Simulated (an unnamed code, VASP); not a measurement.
# Cross-check of SiTe2 between VASP and the unnamed code, part 2 of 2

Aim: how closely do two programs agree when they are given the same cell, functional and k mesh? The cell is taken from a series of runs on this material, whose earlier steps may have relaxed, scaled, displaced or heated it; both programs get it as it stands.

VASP 6.6.1 and the unnamed code.

So far: Starting point; the unnamed code: zone-centre phonons, PBEsol.

## 3. VASP: zone-centre phonons, PBEsol

Level of this step: PBEsol; plane waves and PAW (Si, Te) (VASP).

The same cell, functional, mesh and smearing now go to VASP, with its own data sets.

Lines of VASP's logs that name or quote its potential files are left out.

File INCAR:

```
SYSTEM = SiTe2
PREC = Accurate
ENCUT = 500
EDIFF = 1E-08
NELM = 120
ISMEAR = 1
SIGMA = 0.2
LREAL = .FALSE.
ALGO = Normal
GGA = PS
NBANDS = 14
LORBIT = 11
LWAVE = .FALSE.
LCHARG = .FALSE.
ISIF = 2
LDIPOL = .TRUE.
IDIPOL = 3
DIPOL = 0.5 0.5 0.329
LVHAR = .TRUE.
IBRION = 8
LASPH = .TRUE.
GGA_COMPAT = .FALSE.
NELMDL = -8
KPAR = 2
```

File POSCAR:

```
SiTe2
1.0
    3.7396058904      0.0000000000      0.0000000000
   -1.8698029452      3.3357515123      0.0000000000
    0.0000000000      0.0000000000     30.4240000000
Si Te
1 2
Direct
    0.0000000000      0.0000000000      0.3286878780
    0.3316025228      0.6632050456      0.3813536499
    0.6683974772      0.3367949544      0.2760221061
```

File KPOINTS:

```
Automatic mesh
0
Gamma
15 15 1
0 0 0
```

The projector-augmented-wave data sets are Si and Te (PBE family, release 64).

The run is started by

```bash
> mpirun -np 2 vasp_std
```

Numbers of over 12 decimals in the logs are rounded to 6 here.

Output:

```text
[banner, memory and clock lines left out]
running    2 mpi-ranks, on    1 nodes
 distrk:  each k-point on    1 cores,    2 groups
 distr:  one band on    1 cores,    1 groups

 POSCAR found type information on POSCAR SiTe
 POSCAR found :  2 types and       3 ions
|                                                                             |
|               ----> ADVICE to this user running VASP <----                  |
|                                                                             |
|     You enforced a specific xc type in the INCAR file but a different       |
|     [... a line on the potential file left out ...]
|     I HOPE YOU KNOW WHAT YOU ARE DOING!                                     |
|                                                                             |

 LDA part: xc-table for (Slater+PW92), standard interpolation
 POSCAR, INCAR and KPOINTS ok, starting setup
 FFT: planning ... GRIDC
 FFT: planning ... GRID_SOFT
 FFT: planning ... GRID
 WAVECAR not read
 entering main loop
       N       E                     dE             d eps       ncg     rms          rms(c)
DAV:   1     0.103403889438E+03    0.10340E+03   -0.42507E+03  1792   0.728E+02
DAV:   2    -0.257431666040E+01   -0.10598E+03   -0.98236E+02  3086   0.125E+02
DAV:   3    -0.124428877377E+02   -0.98686E+01   -0.97063E+01  2410   0.477E+01
DAV:   4    -0.127454601877E+02   -0.30257E+00   -0.30127E+00  2444   0.103E+01
DAV:   5    -0.127560753056E+02   -0.10615E-01   -0.10614E-01  2900   0.206E+00
DAV:   6    -0.127562001831E+02   -0.12488E-03   -0.12488E-03  2624   0.193E-01
DAV:   7    -0.127562050319E+02   -0.48488E-05   -0.48493E-05  2936   0.338E-02
DAV:   8    -0.127562051379E+02   -0.10597E-06   -0.10590E-06  2718   0.383E-03    0.912E+00
DAV:   9    -0.126762595563E+02    0.79946E-01   -0.59705E-02  2416   0.161E+00    0.503E+00
DAV:  10    -0.126464644360E+02    0.29795E-01   -0.62552E-02  2416   0.142E+00    0.421E-01
DAV:  11    -0.126462361110E+02    0.22832E-03   -0.66963E-03  2362   0.509E-01    0.304E-01
DAV:  12    -0.126461367179E+02    0.99393E-04   -0.67948E-04  2828   0.155E-01    0.154E-01
DAV:  13    -0.126458852547E+02    0.25146E-03   -0.51432E-04  2368   0.126E-01    0.132E-01
DAV:  14    -0.126459762013E+02   -0.90947E-04   -0.59885E-05  2224   0.483E-02    0.357E-02
[...]
DAV:  22    -0.126462783658E+02   -0.52738E-05   -0.76994E-08  2236   0.893E-04    0.860E-04
DAV:  23    -0.126462800870E+02   -0.17212E-05   -0.45616E-08  2296   0.647E-04    0.268E-04
DAV:  24    -0.126462816753E+02   -0.15883E-05   -0.18671E-08  2152   0.397E-04    0.233E-04
DAV:  25    -0.126462821445E+02   -0.46918E-06   -0.12943E-09  1910   0.144E-04    0.204E-04
DAV:  26    -0.126462825714E+02   -0.42687E-06   -0.40219E-09  1774   0.190E-04    0.121E-04
DAV:  27    -0.126462826516E+02   -0.80271E-07    0.37058E-10  1844   0.680E-05    0.459E-05
DAV:  28    -0.126462826809E+02   -0.29266E-07    0.60062E-10  1586   0.373E-05    0.285E-05
DAV:  29    -0.126462826900E+02   -0.90922E-08    0.73029E-10  1706   0.234E-05
   1 F= -.12646283E+02 E0= -.12646659E+02  d E =0.112810E-02
 Linear response reoptimize wavefunctions to high precision
DAV:   1    -0.126462826913E+02   -0.12565E-08    0.76039E-10  1682   0.108E-05
DAV:   2    -0.126462826912E+02    0.16826E-10    0.76475E-10  1790   0.518E-06
 Linear response DOF=           6
 Linear response progress:
  Degree of freedom:   1/  6
       N       E                     dE             d eps       ncg     rms          rms(c)
RMM:   1    -0.187978407621E-01   -0.18798E-01    0.13547E-02  4357   0.838E-01
RMM:   2    -0.164155751727E-01    0.23823E-02   -0.14104E-03  2888   0.212E-01    0.954E-02
RMM:   3    -0.164409483249E-01   -0.25373E-04   -0.66769E-05  2890   0.512E-02    0.539E-02
RMM:   4    -0.164993186219E-01   -0.58370E-04   -0.24273E-05  2888   0.265E-02    0.517E-03
RMM:   5    -0.164909192660E-01    0.83994E-05   -0.11719E-06  3103   0.681E-03    0.221E-03
RMM:   6    -0.164831047146E-01    0.78146E-05   -0.17795E-07  3124   0.215E-03    0.796E-04
RMM:   7    -0.164837700161E-01   -0.66530E-06   -0.14599E-08  3103   0.759E-04    0.262E-04
RMM:   8    -0.164843662185E-01   -0.59620E-06   -0.19124E-09  3208   0.215E-04    0.554E-05
RMM:   9    -0.164844491542E-01   -0.82936E-07   -0.37544E-10  3006   0.114E-04    0.355E-05
RMM:  10    -0.164844475113E-01    0.16428E-08    0.88882E-10  3300   0.310E-05    0.454E-06
 first order change of Fermi-energy  -0.17598E-03
 force on displaced ion       1 direction 1 :  -4.187   0.000   0.000
 Linear response progress:
  Degree of freedom:   2/  6
       N       E                     dE             d eps       ncg     rms          rms(c)
RMM:   1    -0.192823594597E-01   -0.19282E-01    0.12875E-02  4437   0.848E-01
RMM:   2    -0.165954115075E-01    0.26869E-02   -0.14913E-03  2901   0.218E-01    0.974E-02
RMM:   3    -0.166188654805E-01   -0.23454E-04   -0.81210E-05  3021   0.536E-02    0.555E-02
RMM:   4    -0.166728179378E-01   -0.53952E-04   -0.29024E-05  3055   0.263E-02    0.130E-02
RMM:   5    -0.166716505980E-01    0.11673E-05   -0.57909E-06  3073   0.100E-02    0.360E-03
RMM:   6    -0.166604852570E-01    0.11165E-04   -0.61564E-07  3164   0.401E-03    0.959E-04
RMM:   7    -0.166593877359E-01    0.10975E-05   -0.29524E-08  3199   0.108E-03    0.489E-04
[...]
RMM:   4    -0.272987033969E-01    0.10642E-02   -0.54739E-04  2973   0.876E-02    0.611E-02
RMM:   5    -0.272998710149E-01   -0.11676E-05   -0.98668E-05  3054   0.444E-02    0.218E-02
RMM:   6    -0.273190129151E-01   -0.19142E-04   -0.30701E-06  3167   0.104E-02    0.174E-02
[... 11 lines left out ...]
RMM:  18    -0.273904334595E-01    0.16922E-06    0.27075E-08  3383   0.241E-05    0.161E-06
RMM:  19    -0.273904109234E-01    0.22536E-07    0.17524E-08  3078   0.755E-06    0.150E-06
RMM:  20    -0.273904035180E-01    0.74055E-08    0.65197E-10  2956   0.594E-06    0.169E-06
 first order change of Fermi-energy   0.24923E-01
 force on displaced ion       1 direction 3 :  -0.000  -0.372  -4.985
 Linear response progress:
  Degree of freedom:   4/  6
       N       E                     dE             d eps       ncg     rms          rms(c)
RMM:   1    -0.410157026982E-01   -0.41016E-01    0.34907E-02  7627   0.104E+00
RMM:   2    -0.406268815468E-01    0.38882E-03   -0.20800E-03  5128   0.281E-01    0.715E-02
RMM:   3    -0.406870484698E-01   -0.60167E-04   -0.13130E-04  5128   0.687E-02    0.511E-02
RMM:   4    -0.407584893787E-01   -0.71441E-04   -0.20713E-05  5294   0.280E-02    0.147E-02
RMM:   5    -0.407844555253E-01   -0.25966E-04   -0.13931E-06  5494   0.903E-03    0.359E-03
RMM:   6    -0.407793841804E-01    0.50713E-05   -0.11271E-07  5587   0.264E-03    0.559E-04
RMM:   7    -0.407784830473E-01    0.90113E-06    0.74103E-09  5755   0.774E-04    0.279E-04
RMM:   8    -0.407786555942E-01   -0.17255E-06    0.21142E-09  5648   0.288E-04    0.112E-04
RMM:   9    -0.407790199445E-01   -0.36435E-06    0.26697E-09  5724   0.154E-04    0.253E-05
RMM:  10    -0.407789890535E-01    0.30891E-07    0.29794E-09  5870   0.563E-05    0.951E-06
RMM:  11    -0.407789954953E-01   -0.64418E-08    0.19967E-10  5676   0.234E-05    0.600E-06
 first order change of Fermi-energy  -0.93763E-04
 force on displaced ion       2 direction 1 :  -2.465   0.006  -0.004
 Linear response progress:
  Degree of freedom:   5/  6
       N       E                     dE             d eps       ncg     rms          rms(c)
RMM:   1    -0.418608374134E-01   -0.41861E-01    0.35897E-02  4351   0.105E+00
RMM:   2    -0.413347255011E-01    0.52611E-03   -0.21139E-03  2928   0.283E-01    0.714E-02
RMM:   3    -0.413926752927E-01   -0.57950E-04   -0.13630E-04  2943   0.701E-02    0.513E-02
RMM:   4    -0.414559344846E-01   -0.63259E-04   -0.22570E-05  3047   0.280E-02    0.166E-02
RMM:   5    -0.414863314903E-01   -0.30397E-04   -0.44901E-06  3102   0.111E-02    0.448E-03
RMM:   6    -0.414818831306E-01    0.44484E-05   -0.94215E-07  3067   0.411E-03    0.240E-03
RMM:   7    -0.414787017257E-01    0.31814E-05   -0.86497E-08  3202   0.150E-03    0.495E-04
RMM:   8    -0.414783206193E-01    0.38111E-06   -0.70511E-09  3263   0.442E-04    0.225E-04
RMM:   9    -0.414785870672E-01   -0.26645E-06   -0.16017E-09  3209   0.193E-04    0.384E-05
RMM:  10    -0.414785950062E-01   -0.79390E-08    0.26953E-09  3298   0.705E-05    0.176E-05
 first order change of Fermi-energy  -0.67434E-01
 force on displaced ion       2 direction 2 :   0.000  -2.571  -0.037
 Linear response progress:
  Degree of freedom:   6/  6
       N       E                     dE             d eps       ncg     rms          rms(c)
RMM:   1    -0.867024658154E-01   -0.86702E-01    0.10422E-01  5161   0.140E+00
RMM:   2    -0.762607233506E-01    0.10442E-01   -0.64197E-03  3183   0.505E-01    0.196E-01
RMM:   3    -0.735154337097E-01    0.27453E-02   -0.68477E-03  3570   0.264E-01    0.151E-01
[... 8 lines left out ...]
RMM:  12    -0.723882649717E-01    0.40082E-07    0.41483E-08  3396   0.500E-04    0.263E-04
RMM:  13    -0.723897955926E-01   -0.15306E-05   -0.53009E-08  3463   0.103E-03    0.180E-04
RMM:  14    -0.723895710735E-01    0.22452E-06    0.25752E-07  3520   0.535E-04    0.928E-05
[...]
RMM:  19    -0.723861233627E-01    0.16235E-06   -0.19757E-08  3391   0.269E-05    0.365E-06
RMM:  20    -0.723861446678E-01   -0.21305E-07   -0.16655E-08  3224   0.113E-05    0.366E-06
RMM:  21    -0.723861912176E-01   -0.46550E-07   -0.16638E-09  3134   0.792E-06    0.120E-06
RMM:  22    -0.723862407576E-01   -0.49540E-07    0.21001E-09  3016   0.497E-06    0.136E-06
RMM:  23    -0.723863069176E-01   -0.66160E-07    0.70752E-10  2904   0.431E-06    0.823E-07
RMM:  24    -0.723863244741E-01   -0.17556E-07    0.25648E-09  2745   0.393E-06    0.428E-07
RMM:  25    -0.723863476500E-01   -0.23176E-07    0.21488E-09  2652   0.323E-06    0.157E-07
RMM:  26    -0.723863530343E-01   -0.53842E-08    0.13008E-09  2256   0.278E-06    0.115E-07
 first order change of Fermi-energy   0.10628E+01
 force on displaced ion       2 direction 3 :  -0.000  -0.026 -10.059
 Linear response finished
```

Parts of OUTCAR (step 3):

```text
ion  position               nearest neighbor table
   1  0.000  0.000  0.329-   3 2.71   3 2.71   2 2.71   2 2.71   3 2.73   2 2.73
   2  0.332  0.663  0.381-   1 2.71   1 2.71   1 2.73
   3  0.668  0.337  0.276-   1 2.71   1 2.71   1 2.73

  LATTYP: Found a base centered orthorhombic cell.
 ALAT       =     3.7396058904
 B/A-ratio  =     1.7840123318
 C/A-ratio  =     8.1356166643

 Subroutine GETGRP returns: Found  4 space group operations
 (whereof  2 operations were pure point group operations)

The static configuration has the point symmetry C_1h.
 The point group associated with its full space group is C_2h.

 Found     64 irreducible k-points:

   k-points           NKPTS =     64   k-points in BZ     NKDIM =     64   number of bands    NBANDS=     14

   dimension x,y,z NGX =    28 NGY =   28 NGZ =  224
   dimension x,y,z NGXF=    56 NGYF=   56 NGZF=  448

   ENCUT  =  500.0 eV  36.75 Ry    6.06 a.u.   6.82  6.97 55.47*2*pi/ulx,y,z

   NELECT =      16.0000    total number of electrons

 k-points in reciprocal lattice and weights: Automatic mesh
   0.00000000  0.00000000  0.00000000       0.004
   0.06666667 -0.00000000  0.00000000       0.018
   0.13333333 -0.00000000  0.00000000       0.018
   0.20000000 -0.00000000  0.00000000       0.018
   0.26666667 -0.00000000  0.00000000       0.018
   0.33333333 -0.00000000  0.00000000       0.018
   0.40000000 -0.00000000  0.00000000       0.018
   0.46666667 -0.00000000  0.00000000       0.018
   0.00000000  0.06666667  0.00000000       0.009
[...]
0.00000000  0.46666667  0.00000000       0.009
   0.06666667  0.46666667  0.00000000       0.009

 dipolmoment           0.000000      0.000000     -0.000000 electrons x Angstroem

 average (electrostatic) potential at core
       1 -92.3708       2 -96.5402       3 -96.5402

  Total       -0.8927263     -1.0575766      0.1010863      0.0000000     -0.0050614      0.0000000
  in kB       -3.7687130     -4.4646414      0.4267436      0.0000000     -0.0213670      0.0000000
  external PRESSURE =      -2.6022036 kB  Pullay stress =       0.0000000 kB

  energy-cutoff  :      500.00
  volume of cell :      379.52
      direct lattice vectors                 reciprocal lattice vectors
     3.739605890  0.000000000  0.000000000     0.267407858  0.149891261  0.000000000
    -1.869802945  3.335751512  0.000000000     0.000000000  0.299782522  0.000000000
     0.000000000  0.000000000 30.424000000     0.000000000  0.000000000  0.032868788

 POSITION                                       TOTAL-FORCE (eV/Angst)
 -----------------------------------------------------------------------------------
      0.00000      0.00000     10.00000         0.000000      0.000000      0.000000
     -0.00000      2.21229     11.60230         0.000000     -0.001722      0.032760
      1.86980      1.12346      8.39770         0.000000      0.001722     -0.032760
 -----------------------------------------------------------------------------------
    total drift:                               -0.000000     -0.000001     -0.000009

 Eigenvectors and eigenvalues of the dynamical matrix
 ----------------------------------------------------

   1 f  =    8.361694 THz    52.538071 2PiTHz  278.916082 cm-1    34.581171 meV
             X         Y         Z           dx          dy          dz
      0.000000  0.000000 10.000000     0.000000    0.098214    0.807375
     -0.000000  2.212287 11.602303    -0.000000   -0.023545   -0.410726
      1.869803  1.123464  8.397697    -0.000000   -0.023545   -0.410726

   2 f  =    6.359640 THz    39.958794 2PiTHz  212.134745 cm-1    26.301344 meV
             X         Y         Z           dx          dy          dz
      0.000000  0.000000 10.000000     0.949099   -0.000000    0.000000
     -0.000000  2.212287 11.602303    -0.222722    0.000000   -0.000000
      1.869803  1.123464  8.397697    -0.222722    0.000000   -0.000000

   3 f  =    5.969737 THz    37.508965 2PiTHz  199.128999 cm-1    24.688838 meV
             X         Y         Z           dx          dy          dz
      0.000000  0.000000 10.000000     0.000000    0.943859   -0.069745
     -0.000000  2.212287 11.602303    -0.000000   -0.221104    0.056975
      1.869803  1.123464  8.397697     0.000000   -0.221104    0.056975

   4 f  =    4.387716 THz    27.568835 2PiTHz  146.358463 cm-1    18.146129 meV
             X         Y         Z           dx          dy          dz
      0.000000  0.000000 10.000000     0.000000    0.000000   -0.000000
     -0.000000  2.212287 11.602303    -0.000000   -0.015132    0.706945
      1.869803  1.123464  8.397697     0.000000    0.015132   -0.706945

   5 f  =    2.506188 THz    15.746845 2PiTHz   83.597441 cm-1    10.364757 meV
             X         Y         Z           dx          dy          dz
      0.000000  0.000000 10.000000     0.000000    0.000000   -0.000000
     -0.000000  2.212287 11.602303    -0.000000   -0.706945   -0.015132
      1.869803  1.123464  8.397697     0.000000    0.706945    0.015132

   6 f  =    2.330269 THz    14.641509 2PiTHz   77.729392 cm-1     9.637212 meV
             X         Y         Z           dx          dy          dz
      0.000000  0.000000 10.000000     0.000000    0.000000    0.000000
     -0.000000  2.212287 11.602303    -0.707107    0.000000   -0.000000
      1.869803  1.123464  8.397697     0.707107   -0.000000    0.000000

   7 f/i=    0.000743 THz     0.004667 2PiTHz    0.024775 cm-1     0.003072 meV
             X         Y         Z           dx          dy          dz
      0.000000  0.000000 10.000000     0.314977    0.000000   -0.000000
     -0.000000  2.212287 11.602303     0.671115    0.000000   -0.000000
      1.869803  1.123464  8.397697     0.671115    0.000000   -0.000000

   8 f/i=    0.001657 THz     0.010414 2PiTHz    0.055287 cm-1     0.006855 meV
             X         Y         Z           dx          dy          dz
      0.000000  0.000000 10.000000     0.000000   -0.314603    0.000750
     -0.000000  2.212287 11.602303     0.000000   -0.671200    0.001600
      1.869803  1.123464  8.397697     0.000000   -0.671200    0.001600

   9 f/i=    2.628210 THz    16.513528 2PiTHz   87.667634 cm-1    10.869396 meV
             X         Y         Z           dx          dy          dz
      0.000000  0.000000 10.000000     0.000000    0.022581   -0.585902
     -0.000000  2.212287 11.602303     0.000000   -0.006984   -0.572762
      1.869803  1.123464  8.397697     0.000000   -0.006984   -0.572762

 ELASTIC MODULI CONTR FROM IONIC RELAXATION (kBar)
 Direction    XX          YY          ZZ          XY          YZ          ZX
 --------------------------------------------------------------------------------
 XX         -19.0646    -13.1053    -55.3263      0.0000     12.9090     -0.0000
 YY         -13.1053    -21.2079    -63.6069     -0.0000     -7.4923      0.0000
 ZZ         -55.3263    -63.6069   -214.1756      0.0000      3.1517     -0.0000
 XY           0.0000     -0.0000      0.0000     -3.2609     -0.0000     15.6295
 YZ          12.9090     -7.4923      3.1517     -0.0000    -30.6975      0.0000
 ZX          -0.0000      0.0000     -0.0000     15.6295      0.0000    -74.9120
 --------------------------------------------------------------------------------

 vacuum level on the upper side and lower side of the slab         2.424         2.424
```

Energies printed during the response cycles are not total energies of the cell. The PAW data sets were made with PBE, which is usual practice but a small mismatch for other functionals.

## 4. Differences

Known differences besides the potentials themselves: the unnamed code cuts the interaction across the vacuum, VASP repeats the sheet with a dipole correction (LDIPOL); the data sets hold 36 valence electrons in the unnamed code (on its PAW soft_1 files) and 16 in VASP; the cutoff is 420 eV in the unnamed code and 500 eV in VASP; the unnamed code makes its cores anew for this functional, VASP keeps those of its PBE data sets. Total energies have different zeros and are not compared.

Compared:

| quantity | unnamed code | VASP | difference |
| --- | --- | --- | --- |
| frequency 1 of the sorted lists (cm⁻¹) | 0.0 | -87.7 | +87.7 |

That frequency is where the two lists differ most. Here are all the zone-centre modes by rising frequency (cm⁻¹; imaginary ones negative). Three are rigid translations and should lie at zero:

| program | modes |
| --- | --- |
| unnamed code | 0.0, 0.0, 0.0, 76.7, 82.7, 145.6, 195.9, 209.0, 305.1 |
| VASP | -87.7, -0.1, 0.0, 77.7, 83.6, 146.4, 199.1, 212.1, 278.9 |

Not compared: the zone-centre modes one by one (VASP has an acoustic mode far from zero). Where the cell holds vacuum, a pressure given here is an average over it and none of the material.

## 5. Results

```json
{
 "difference in frequency 1 of the sorted lists (zone-centre phonons, PBEsol)": "88 cm⁻¹"
}
```

What this shows: The difference in frequency 1 of the sorted lists is 88 cm⁻¹ (zone-centre phonons, PBEsol). The data sets hold unlike numbers of valence electrons (36 in the unnamed code and 16 in VASP), so part of the differences may come from the potentials. What causes the difference of the zone-centre phonons, PBEsol pair stays open here. 1 further pair of this series is not shown here. Such differences can come from data sets, numerical settings and the points named under the comparisons, not from the functional's error against experiment.

## A fault in the set-up: the dipole correction in a response run

The input of VASP's phonon run in step 3 combines linear response (IBRION = 8) with the dipole correction (LDIPOL). VASP doesn't warn of that, but in this version the combination can spoil the modes that move atoms along the normal. The modes show it: a free slab can be moved in any direction at no cost, so three of them must be zero, yet only two lie within 10 cm⁻¹ of zero.

The rerun leaves the dipole correction out. Changes to INCAR:

```diff
-LDIPOL = .TRUE.
-IDIPOL = 3
-DIPOL = 0.5 0.5 0.329
-LVHAR = .TRUE.
-KPAR = 2
+KPAR = 8
```

KPAR shares the k points among the ranks. Before and after:

| run | LDIPOL |
| --- | --- |
| first run | on |
| rerun | off |
| finite displacements | on |

The modes in cm⁻¹, with imaginary ones negative and each column sorted, so that a row need not be the same vibration throughout:

| no. | first run | rerun | finite displacements | unnamed code, unchanged |
| --- | --- | --- | --- | --- |
| 1 | -87.7 | -0.2 | 0.0 | 0.0 |
| 2 | -0.1 | 0.0 | 0.0 | 0.0 |
| 3 | 0.0 | 0.0 | 0.0 | 0.0 |
| 4 | 77.7 | 77.7 | 77.5 | 76.7 |
| 5 | 83.6 | 83.6 | 83.5 | 82.7 |
| 6 | 146.4 | 146.3 | 146.3 | 145.6 |
| 7 | 199.1 | 199.3 | 199.3 | 195.9 |
| 8 | 212.1 | 212.1 | 212.1 | 209.0 |
| 9 | 278.9 | 307.4 | 307.6 | 305.1 |

Finite displacements (IBRION = 6) are an independent check, and do work with the dipole correction. Row by row, the rerun and that check differ by at most 0.3 cm⁻¹. Differences are taken before rounding. The first run was on 2 MPI ranks of Intel Xeon 6975P-C (Granite Rapids), shared host. The new runs used another build of VASP 6.6.1, on 8 MPI ranks of AMD EPYC (Zen 3) in a virtual machine, shared host.

Row by row, the first run and the rerun differ most at no. 1 (-87.7 against -0.2 cm⁻¹) and no. 9 (278.9 against 307.4 cm⁻¹). Row by row, the rerun and the unnamed code differ by at most 3.4 cm⁻¹. These values supersede the first ones. Other numbers and conclusions above still rest on the first settings, and may be off too.

[Lines on the potential files, build, host, timing and source positions are cut from VASP's logs without a mark.]

[Logs are printed without paths, hosts, clocks, repeated set-up lines and the standing remarks that a program may print on its own settings, such as how far it seeks lower states.]

[Hosts, paths, dates, database ids (printed as entryN), source tags and the programs' standing remarks are cut or masked in the printed files.]

[VASP runs that did not converge can be left out without a line of their own.]
